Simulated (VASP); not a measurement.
**A VASP study of NaTb (RPBE): structure first, properties next**

What structure does NaTb take at this level, and what are its properties? The steps: relaxing cell and atoms (RPBE), second relaxation, single point with fields (RPBE), bands along the symmetry lines (RPBE), total and projected DOS (RPBE), core-level energies (RPBE) and a single point (RPBE), changed input. The cell is invented: it takes the structure of COD entry 1527558, TbTl (space group 221 there), with some of its atoms replaced by other elements, volume scaled by an estimate. It may not be a known or stable phase. Left out of this account: 1 further run (phonons: its modes failed a check).

Calculated with VASP 6.6.1; RPBE, spin-polarised from a ferromagnetic start (one magnetic atom a cell); plane waves and PAW (Tb, Na_pv), in the first sound run; inputs show where later runs differ.

## Step 1: The structure

Before any relaxation, the start is as follows. It takes space group Pm-3m (No. 221, cubic). The conventional cell has a = 3.899 Å, b = 3.899 Å, c = 3.899 Å, α = 90.00°, β = 90.00°, γ = 90.00°. Tb has 8 Na at 3.38 Å nearest. Nearest to Na lie 8 Tb at 3.38 Å. It derives from TbTl. it takes the structure of COD entry 1527558, TbTl (space group 221 there), with some of its atoms replaced by other elements, volume scaled by an estimate. Farther neighbours are not listed.

## Step 2: Relaxing cell and atoms (RPBE)

The start need not lie at this functional's minimum. ISIF = 3 frees volume, shape and positions, and EDIFFG sets the threshold on forces and stress at which the search stops. RPBE by itself binds more weakly than PBE and expands cells.

The input, INCAR:

```
SYSTEM = NaTb
PREC = Accurate
ENCUT = 450
EDIFF = 1E-06
NELM = 100
ISMEAR = -1
SIGMA = 0.05
LREAL = .FALSE.
ALGO = Normal
GGA = RP
ISPIN = 2
MAGMOM = 6 0
LMAXMIX = 6
LORBIT = 11
LWAVE = .FALSE.
LCHARG = .FALSE.
IBRION = 2
NSW = 60
ISIF = 3
EDIFFG = -0.01
```

The input, POSCAR:

```
NaTb
1.0
    3.8986500000      0.0000000000      0.0000000000
    0.0000000000      3.8986500000      0.0000000000
    0.0000000000      0.0000000000      3.8986500000
Tb Na
1 1
Direct
    0.0000000000      0.0000000000      0.0000000000
    0.5000000000      0.5000000000      0.5000000000
```

The input, KPOINTS:

```
Automatic mesh
0
Gamma
6 6 6
0 0 0
```

PAW data sets: Tb and Na_pv (PBE family, release 64).

On the command line:

```
> mpirun -np 1 vasp_std
```

Log:

```text
[banner, memory and clock lines left out]
running    1 mpi-ranks, on    1 nodes
 distrk:  each k-point on    1 cores,    1 groups
 distr:  one band on    1 cores,    1 groups

 POSCAR found type information on POSCAR TbNa
 POSCAR found :  2 types and       2 ions
|                                                                             |
|               ----> ADVICE to this user running VASP <----                  |
|                                                                             |
|     You enforced a specific xc type in the INCAR file but a different       |
|     [... a line on the potential file left out ...]
|     I HOPE YOU KNOW WHAT YOU ARE DOING!                                     |
|                                                                             |

 LDA part: xc-table for (Slater+PW92), standard interpolation
 POSCAR, INCAR and KPOINTS ok, starting setup
 FFT: planning ... GRIDC
 FFT: planning ... GRID_SOFT
 FFT: planning ... GRID
 WAVECAR not read
 entering main loop
       N       E                     dE             d eps       ncg     rms          rms(c)
DAV:   1     0.172465735299E+03    0.17247E+03   -0.10292E+04  2032   0.521E+03
DAV:   2     0.201484111678E+02   -0.15232E+03   -0.14276E+03  2040   0.425E+02
DAV:   3    -0.514256591615E+01   -0.25291E+02   -0.24219E+02  2172   0.135E+02
[... 13 lines left out ...]
DAV:  17    -0.948560108991E+01    0.13740E-01   -0.12592E-02  2648   0.104E+00    0.175E+01
DAV:  18    -0.948069330683E+01    0.49078E-02   -0.94684E-03  2360   0.655E-01    0.141E+01
DAV:  19    -0.948620396512E+01   -0.55107E-02   -0.61630E-02  2324   0.207E+00    0.127E+01
DAV:  20    -0.960076130475E+01   -0.11456E+00   -0.28863E-01  2424   0.507E+00    0.959E+00
DAV:  21    -0.957809711766E+01    0.22664E-01   -0.92344E-03  2244   0.757E-01    0.915E+00
DAV:  22    -0.957529355449E+01    0.28036E-02   -0.15287E-03  2904   0.313E-01    0.908E+00
DAV:  23    -0.952457713304E+01    0.50716E-01   -0.28498E-02  2060   0.171E+00    0.670E+00
DAV:  24    -0.947165578556E+01    0.52921E-01   -0.14441E-01  2180   0.368E+00    0.481E+00
DAV:  25    -0.949452446436E+01   -0.22869E-01   -0.46829E-03  2576   0.741E-01    0.390E+00
DAV:  26    -0.949383248013E+01    0.69198E-03   -0.38622E-03  2448   0.615E-01    0.342E+00
DAV:  27    -0.949671900142E+01   -0.28865E-02   -0.92238E-04  2256   0.288E-01    0.266E+00
DAV:  28    -0.949505674510E+01    0.16623E-02   -0.32046E-03  2160   0.640E-01    0.135E+00
DAV:  29    -0.949619833354E+01   -0.11416E-02   -0.94161E-04  2252   0.251E-01    0.902E-01
DAV:  30    -0.949693178777E+01   -0.73345E-03   -0.18826E-03  2268   0.344E-01    0.698E-01
DAV:  31    -0.949678107335E+01    0.15071E-03   -0.23929E-04  2112   0.245E-01    0.293E-01
DAV:  32    -0.949678271524E+01   -0.16419E-05   -0.11937E-04  2256   0.157E-01    0.211E-01
DAV:  33    -0.949692921157E+01   -0.14650E-03   -0.59061E-04  2264   0.210E-01    0.339E-01
DAV:  34    -0.949683153475E+01    0.97677E-04   -0.62786E-04  2092   0.284E-01    0.223E-01
DAV:  35    -0.949684812777E+01   -0.16593E-04   -0.14281E-05  2016   0.390E-02    0.200E-01
DAV:  36    -0.949685014817E+01   -0.20204E-05   -0.25155E-06  1260   0.178E-02    0.196E-01
DAV:  37    -0.949683391783E+01    0.16230E-04   -0.25202E-05  1504   0.460E-02    0.160E-01
DAV:  38    -0.949683473459E+01   -0.81675E-06   -0.10227E-05  1244   0.291E-02    0.139E-01
DAV:  39    -0.949683567893E+01   -0.94434E-06   -0.13200E-06   972   0.137E-02
   1 F= -.94968357E+01 E0= -.94474480E+01  d E =-.949684E+01  mag=     6.5652
 curvature:   0.00 expect dE= 0.000E+00 dE for cont linesearch  0.000E+00
 trial: gam= 0.00000 g(F)=  0.000E+00 g(S)=  0.224E+00 ort = 0.000E+00 (trialstep = 0.100E+01)
 search vector abs. value=  0.224E+00
 bond charge predicted
       N       E                     dE             d eps       ncg     rms          rms(c)
DAV:   1    -0.436423675669E+02   -0.34146E+02   -0.12009E+02  2496   0.166E+02    0.288E+02
DAV:   2    -0.169510963898E+03   -0.12587E+03   -0.20521E+03  2904   0.263E+02    0.229E+02
DAV:   3    -0.364650939274E+02    0.13305E+03   -0.16049E+03  2240   0.135E+02    0.722E+02
DAV:   4    -0.232935545256E+02    0.13172E+02   -0.14876E+02  2008   0.923E+01    0.778E+02
DAV:   5    -0.162408046798E+02    0.70527E+01   -0.27954E+01  2716   0.376E+01    0.304E+02
DAV:   6    -0.861095257565E+01    0.76299E+01   -0.22169E+01  2680   0.331E+01    0.109E+02
DAV:   7    -0.989969528251E+01   -0.12887E+01   -0.63844E+01  2496   0.544E+01    0.104E+02
DAV:   8    -0.880629341208E+01    0.10934E+01   -0.10367E+01  2276   0.555E+01    0.776E+01
DAV:   9    -0.966508959416E+01   -0.85880E+00   -0.19757E+00  2668   0.248E+01    0.438E+01
DAV:  10    -0.103569146688E+02   -0.69183E+00   -0.28043E+00  2272   0.172E+01    0.268E+01
DAV:  11    -0.954090796655E+01    0.81601E+00   -0.72218E-01  2344   0.120E+01    0.380E+01
DAV:  12    -0.956971216504E+01   -0.28804E-01   -0.38829E+00  2800   0.123E+01    0.423E+01
DAV:  13    -0.972638308120E+01   -0.15667E+00   -0.48466E-01  2280   0.133E+01    0.317E+01
DAV:  14    -0.960441912449E+01    0.12196E+00   -0.15380E-01  2736   0.249E+00    0.320E+01
DAV:  15    -0.957863949266E+01    0.25780E-01   -0.77218E-02  2120   0.375E+00    0.408E+01
DAV:  16    -0.956825717303E+01    0.10382E-01   -0.13003E-02  3084   0.911E-01    0.437E+01
DAV:  17    -0.955510250861E+01    0.13155E-01   -0.48520E-03  2096   0.855E-01    0.432E+01
DAV:  18    -0.955843855086E+01   -0.33360E-02   -0.12891E-03  2780   0.315E-01    0.447E+01
DAV:  19    -0.955334689360E+01    0.50917E-02   -0.62014E-03  2216   0.654E-01    0.460E+01
DAV:  20    -0.960655810391E+01   -0.53211E-01   -0.42480E-02  2048   0.209E+00    0.440E+01
DAV:  21    -0.960804468011E+01   -0.14866E-02   -0.29628E-02  2156   0.257E+00    0.380E+01
DAV:  22    -0.960123129074E+01    0.68134E-02   -0.22801E-02  2576   0.117E+00    0.311E+01
DAV:  23    -0.962256742626E+01   -0.21336E-01   -0.31109E-02  2672   0.134E+00    0.222E+01
DAV:  24    -0.962619756076E+01   -0.36301E-02   -0.34785E-02  2628   0.151E+00    0.147E+01
DAV:  25    -0.963105218269E+01   -0.48546E-02   -0.13239E-02  2364   0.530E-01    0.926E+00
DAV:  26    -0.963504669028E+01   -0.39945E-02   -0.76279E-03  2284   0.102E+00    0.212E+00
DAV:  27    -0.963553647259E+01   -0.48978E-03   -0.10368E-03  2680   0.242E-01    0.689E-01
DAV:  28    -0.963552635032E+01    0.10122E-04   -0.30559E-04  2452   0.215E-01    0.597E-01
DAV:  29    -0.963554251560E+01   -0.16165E-04   -0.11411E-04  2276   0.102E-01    0.777E-01
DAV:  30    -0.963562433558E+01   -0.81820E-04   -0.76186E-05  2044   0.127E-01    0.325E-01
DAV:  31    -0.963561251602E+01    0.11820E-04   -0.11298E-04  2036   0.648E-02    0.238E-01
DAV:  32    -0.963563691240E+01   -0.24396E-04   -0.98321E-06  2328   0.223E-02    0.248E-01
DAV:  33    -0.963563910719E+01   -0.21948E-05   -0.43541E-06  1316   0.243E-02    0.192E-01
DAV:  34    -0.963563848770E+01    0.61950E-06   -0.12769E-05  1824   0.358E-02    0.810E-02
DAV:  35    -0.963564209141E+01   -0.36037E-05   -0.47842E-06  1796   0.346E-02    0.414E-02
DAV:  36    -0.963564237548E+01   -0.28407E-06   -0.74288E-07   952   0.145E-02
   2 F= -.96356424E+01 E0= -.95818581E+01  d E =-.138807E+00  mag=     6.4228
[... from here on, the cycles between the ionic steps are left out ...]
   3 F= -.96498735E+01 E0= -.95926161E+01  d E =-.153038E+00  mag=     6.2218
   4 F= -.96429241E+01 E0= -.95970382E+01  d E =-.146088E+00  mag=     6.4765
   5 F= -.96427819E+01 E0= -.95970052E+01  d E =-.145946E+00  mag=     6.4859
   6 F= -.96427967E+01 E0= -.95970464E+01  d E =-.147781E-04  mag=     6.4863
   7 F= -.96428297E+01 E0= -.95970558E+01  d E =-.478392E-04  mag=     6.4856
   8 F= -.96428313E+01 E0= -.95970491E+01  d E =-.160418E-05  mag=     6.4847
   9 F= -.96428348E+01 E0= -.95970585E+01  d E =-.505736E-05  mag=     6.4845
  10 F= -.96428413E+01 E0= -.95971151E+01  d E =-.115725E-04  mag=     6.4841
  11 F= -.96428539E+01 E0= -.95970614E+01  d E =-.241747E-04  mag=     6.4842
  12 F= -.96428747E+01 E0= -.95970478E+01  d E =-.449943E-04  mag=     6.4865
  13 F= -.96429072E+01 E0= -.95969751E+01  d E =-.774419E-04  mag=     6.4831
 curvature:  -0.27 expect dE=-0.168E-02 dE for cont linesearch -0.168E-02
 ZBRENT: increasing intervall
 opt :   1.6806  next Energy=    -9.644231 (dE=-0.140E-02)
 bond charge predicted
       N       E                     dE             d eps       ncg     rms          rms(c)
DAV:   1    -0.967338726022E+01   -0.30479E-01   -0.10669E-01  2584   0.335E+00    0.451E+00
DAV:   2    -0.113392537147E+02   -0.16659E+01   -0.88143E+00  2092   0.240E+01    0.226E+01
DAV:   3    -0.963520486329E+01    0.17040E+01   -0.23472E+00  2008   0.226E+01    0.393E+00
DAV:   4    -0.959039558576E+01    0.44809E-01   -0.12043E-01  2212   0.215E+00    0.210E+00
DAV:   5    -0.959455735436E+01   -0.41618E-02   -0.10578E-02  2620   0.108E+00    0.255E+00
DAV:   6    -0.959689935309E+01   -0.23420E-02   -0.33049E-03  2120   0.365E-01    0.278E+00
DAV:   7    -0.959940929984E+01   -0.25099E-02   -0.13166E-03  2256   0.384E-01    0.276E+00
DAV:   8    -0.959200494435E+01    0.74044E-02   -0.20824E-02  2068   0.556E-01    0.240E+00
DAV:   9    -0.958730351822E+01    0.47014E-02   -0.23630E-02  1972   0.217E+00    0.163E+00
DAV:  10    -0.961466812095E+01   -0.27365E-01   -0.12185E-02  2536   0.203E+00    0.102E+00
DAV:  11    -0.963376353554E+01   -0.19095E-01   -0.88762E-03  2024   0.152E+00    0.320E-01
DAV:  12    -0.964257130708E+01   -0.88078E-02   -0.50316E-03  1840   0.633E-01    0.217E-01
DAV:  13    -0.964264728125E+01   -0.75974E-04   -0.12983E-03  2264   0.316E-01    0.414E-01
DAV:  14    -0.964175948787E+01    0.88779E-03   -0.41903E-04  2100   0.202E-01    0.420E-01
DAV:  15    -0.964278480645E+01   -0.10253E-02   -0.85284E-04  1912   0.708E-01    0.631E-01
DAV:  16    -0.964275277040E+01    0.32036E-04   -0.67296E-05  2716   0.775E-02    0.693E-01
DAV:  17    -0.964272520081E+01    0.27570E-04   -0.19800E-05  2224   0.492E-02    0.635E-01
DAV:  18    -0.964289985599E+01   -0.17466E-03   -0.21311E-04  1896   0.141E-01    0.391E-01
DAV:  19    -0.964285422891E+01    0.45627E-04   -0.46449E-05  2440   0.875E-02    0.304E-01
DAV:  20    -0.964287730840E+01   -0.23079E-04   -0.44019E-05  2736   0.116E-01    0.204E-01
DAV:  21    -0.964289004003E+01   -0.12732E-04   -0.39372E-05  1760   0.905E-02    0.225E-01
DAV:  22    -0.964293183284E+01   -0.41793E-04   -0.58611E-05  1924   0.944E-02    0.184E-01
DAV:  23    -0.964294240100E+01   -0.10568E-04   -0.66276E-05  1928   0.816E-02    0.126E-01
DAV:  24    -0.964294651750E+01   -0.41165E-05   -0.94311E-06  2012   0.286E-02    0.869E-02
DAV:  25    -0.964294870337E+01   -0.21859E-05   -0.13460E-06  1332   0.120E-02    0.892E-02
DAV:  26    -0.964293332859E+01    0.15375E-04   -0.17467E-05  1688   0.456E-02    0.440E-02
DAV:  27    -0.964294294460E+01   -0.96160E-05   -0.32953E-05  1708   0.101E-01    0.383E-02
DAV:  28    -0.964292840391E+01    0.14541E-04   -0.12383E-05  1524   0.361E-02    0.437E-02
DAV:  29    -0.964294794486E+01   -0.19541E-04   -0.89216E-06  1480   0.528E-02    0.337E-02
DAV:  30    -0.964294830451E+01   -0.35966E-06   -0.22091E-07   800   0.112E-02
  14 F= -.96429483E+01 E0= -.95969711E+01  d E =-.118575E-03  mag=     6.4756
 curvature:  -0.21 expect dE=-0.384E-05 dE for cont linesearch -0.384E-05
 trial: gam= 0.00000 g(F)=  0.979E-65 g(S)=  0.179E-04 ort =-0.489E-04 (trialstep = 0.346E+00)
 search vector abs. value=  0.179E-04
 reached required accuracy - stopping structural energy minimisation
```

Wall time 5.3 min (1 MPI rank of Intel Xeon 6975P-C (Granite Rapids), shared host); peak memory 0.2 GiB.

Lines that name or quote the potential files are left out of all logs, and their timing lines are given in words.

Parts of OUTCAR (step 2):

```text
ion  position               nearest neighbor table
   1  0.000  0.000  0.000-
   2  0.500  0.500  0.500-

  LATTYP: Found a simple cubic cell.
 ALAT       =     3.8986500000

 Subroutine GETGRP returns: Found 48 space group operations
 (whereof 48 operations were pure point group operations)

The static configuration has the point symmetry O_h .

 Found     20 irreducible k-points:

   k-points           NKPTS =     20   k-points in BZ     NKDIM =     20   number of bands    NBANDS=     20

   dimension x,y,z NGX =    28 NGY =   28 NGZ =   28
   dimension x,y,z NGXF=    56 NGYF=   56 NGZF=   56

   ENCUT  =  450.0 eV  33.07 Ry    5.75 a.u.   6.74  6.74  6.74*2*pi/ulx,y,z

   NELECT =      26.0000    total number of electrons

 k-points in reciprocal lattice and weights: Automatic mesh
   0.00000000  0.00000000  0.00000000       0.005
   0.16666667  0.00000000  0.00000000       0.028
   0.33333333  0.00000000  0.00000000       0.028
   0.50000000  0.00000000  0.00000000       0.014
   0.16666667  0.16666667  0.00000000       0.056
   0.33333333  0.16666667  0.00000000       0.111
   0.50000000  0.16666667  0.00000000       0.056
   0.33333333  0.33333333  0.00000000       0.056
   0.50000000  0.33333333  0.00000000       0.056
[...]
0.50000000  0.50000000  0.33333333       0.028
   0.50000000  0.50000000  0.50000000       0.005

 average (electrostatic) potential at core
       1 -43.5712       2 -48.4592

 E-fermi :   1.5605

 spin component 1
 k-point     1 :       0.0000    0.0000    0.0000
  band No.  band energies     occupation
    ...
     13      -2.6870      1.00000
     14      -2.6870      1.00000
     15      -1.8537      1.00000
     16       1.2062      0.99916
     17       1.2062      0.99916
     18       4.4513      0.00000
     19       4.4513      0.00000
     20       4.4513      0.00000

 k-point     2 :       0.1667    0.0000    0.0000
  band No.  band energies     occupation
    ...
     13      -2.6841      1.00000
     14      -2.5259      1.00000
     15      -1.8547      1.00000
     16       1.2293      0.99867
     17       1.3155      0.99261
     18       3.9680      0.00000
     19       3.9680      0.00000
     20       4.4929      0.00000

 k-point     3 :       0.3333    0.0000    0.0000
  band No.  band energies     occupation
    ...
     12      -2.6764      1.00000
     13      -2.6764      1.00000
     14      -1.8578      1.00000
     15      -1.7409      1.00000
     16       0.8401      1.00000
     17       1.5613      0.49631
     18       3.3482      0.00000
     19       3.3482      0.00000
     20       4.5789      0.00000

 k-point     4 :       0.5000    0.0000    0.0000
  band No.  band energies     occupation
    ...
     12      -2.6715      1.00000
     13      -2.6715      1.00000
     14      -1.8591      1.00000
     15      -0.9965      1.00000
     16       0.1412      1.00000
     17       1.7021      0.05560
     18       3.1109      0.00000
     19       3.1109      0.00000
     20       4.6235      0.00000

 k-point     5 :       0.1667    0.1667    0.0000
  band No.  band energies     occupation
    ...
     13      -2.6825      1.00000
     14      -2.2373      1.00000
     15      -1.8563      1.00000
     16       1.3522      0.98473
     17       1.3651      0.98031
     18       3.3718      0.00000
     19       3.9252      0.00000
     20       4.1406      0.00000

 k-point     6 :       0.3333    0.1667    0.0000
  band No.  band energies     occupation
    ...
     12      -2.6823      1.00000
     13      -2.6758      1.00000
     14      -1.8593      1.00000
     15      -1.4581      1.00000
     16       0.9623      0.99999
     17       1.6520      0.13824
     18       2.8688      0.00000
     19       3.4036      0.00000
     20       4.1591      0.00000

  Total       -0.0157234     -0.0157234     -0.0157234     -0.0000000     -0.0000000      0.0000000
  in kB       -0.3467005     -0.3467005     -0.3467005     -0.0000000     -0.0000000      0.0000000
  external PRESSURE =      -0.3467005 kB  Pullay stress =       0.0000000 kB

  energy-cutoff  :      450.00
  volume of cell :       72.66
      direct lattice vectors                 reciprocal lattice vectors
     4.172865638  0.000000000  0.000000000     0.239643470 -0.000000000  0.000000000
     0.000000000  4.172865638  0.000000000    -0.000000000  0.239643470  0.000000000
    -0.000000000 -0.000000000  4.172865638    -0.000000000 -0.000000000  0.239643470

 POSITION                                       TOTAL-FORCE (eV/Angst)
 -----------------------------------------------------------------------------------
     -0.00000     -0.00000      4.17287         0.000000      0.000000      0.000000
      2.08643      2.08643      2.08643        -0.000000     -0.000000      0.000000
 -----------------------------------------------------------------------------------
    total drift:                                0.000000      0.000000      0.000000

  FREE ENERGIE OF THE ION-ELECTRON SYSTEM (eV)
  ---------------------------------------------------
  free  energy   TOTEN  =        -9.6429483045 eV

  energy  without entropy=       -9.5509939633  energy(sigma->0) =       -9.59697113

 reached required accuracy - stopping structural energy minimisation

 total charge
# of ion       s       p       d       f       tot
--------------------------------------------------
    1        2.070   5.614   0.350   8.252  16.287
    2        0.124   5.977   0.000   0.000   6.102
--------------------------------------------------
tot          2.195  11.592   0.350   8.252  22.389

 magnetization (x)
# of ion       s       p       d       f       tot
--------------------------------------------------
    1        0.008  -0.049   0.199   5.554   5.712
    2       -0.002   0.009   0.000   0.000   0.008
--------------------------------------------------
tot          0.007  -0.040   0.199   5.554   5.720

[... 6 further parts left out ...]
```

The cell holds one magnetic atom, so no antiferromagnetic order fits into it. The k-mesh is coarse for a metal. Without U or exact exchange the f electrons of Tb come out too delocalised, which can shrink the cell and pin f bands at the Fermi level. LASPH is off, so gradient terms of the non-spherical density inside the spheres are left out; for open d or f shells this can shift gaps and moments. The PAW data sets were made with PBE, which is usual practice but a small mismatch for other functionals. After so large a change of volume the plane waves of the start cell no longer fit, so the final stress carries a basis-set error. The run keeps the 48 symmetry operations of its start, so it cannot find a distortion of lower symmetry.

## Rerun: LASPH was left off

The input of the cell relaxation in step 2 doesn't set LASPH, which is off by default. Inside the PAW spheres, exchange and correlation then miss part of what the density's non-spherical shape contributes. That usually matters most for d and f shells, such as those of Tb, and VASP doesn't warn of it.

The rerun turns LASPH on. Its thresholds are tighter too, and the first input is also run with tightened thresholds, to tell their effect from the setting's. Changes to INCAR:

```diff
-EDIFF = 1E-06
+EDIFF = 1E-08
-NELM = 100
+NELM = 300
-NSW = 60
+NSW = 200
-EDIFFG = -0.01
+EDIFFG = -0.0035
+KPAR = 2
+LASPH = .TRUE.
```

KPAR shares the k points among the ranks. Started by `mpirun -np 2 vasp_std`, it ends with:

```text
DAV:  39    -0.980952454220E+01   -0.15069E-07   -0.75628E-09  1204   0.114E-03    0.778E-03
DAV:  40    -0.980952457599E+01   -0.33787E-07   -0.17914E-08  1468   0.121E-03    0.408E-03
DAV:  41    -0.980952458455E+01   -0.85656E-08   -0.77672E-09  1144   0.862E-04
   5 F= -.98095246E+01 E0= -.97728375E+01  d E =-.203653E+00  mag=     6.4609
 curvature:  -1.34 expect dE=-0.350E-05 dE for cont linesearch -0.350E-05
 trial: gam= 0.00000 g(F)=  0.167E-59 g(S)=  0.262E-05 ort =-0.772E-03 (trialstep = 0.114E+01)
 search vector abs. value=  0.262E-05
 reached required accuracy - stopping structural energy minimisation
```

Before and after:

| run | LASPH | volume (Å³/atom) | lattice constant a (Å) | moment of the cell (μB) | largest atomic moment (μB) | wall time |
| --- | --- | --- | --- | --- | --- | --- |
| first run | off | 36.331 | 4.173 | 6.476 | 5.712 | 5.3 min |
| tighter thresholds | off | 36.108 | 4.164 | 6.311 | 5.669 | 5.2 min |
| rerun | on | 36.569 | 4.182 | 6.461 | 5.692 | 5.5 min |

The first run was on 1 MPI rank of Intel Xeon 6975P-C (Granite Rapids), shared host. The new runs used another build of VASP 6.6.1, on 2 MPI ranks of AMD EPYC (Zen 3) in a virtual machine, shared host.

The volume goes from 36.331 to 36.569 Å³/atom (+0.7 %). An open f shell has many self-consistent states close together, and a small change of settings can tip a run from one into another. So part of these changes can be a change of state, and no run here is shown to hold the lowest.

(Continued in part 2 of 5.)

[Lines on the potential files, build, host, timing and source positions are cut from VASP's logs without a mark.]

[Logs are printed without paths, hosts, clocks, repeated set-up lines and the standing remarks that a program may print on its own settings, such as how far it seeks lower states.]

[Hosts, paths, dates, database ids (printed as entryN), source tags and the programs' standing remarks are cut or masked in the printed files.]

[In band tables of VASP the shares of atoms and orbitals are scaled to a sum of 1 inside the atoms' spheres.]
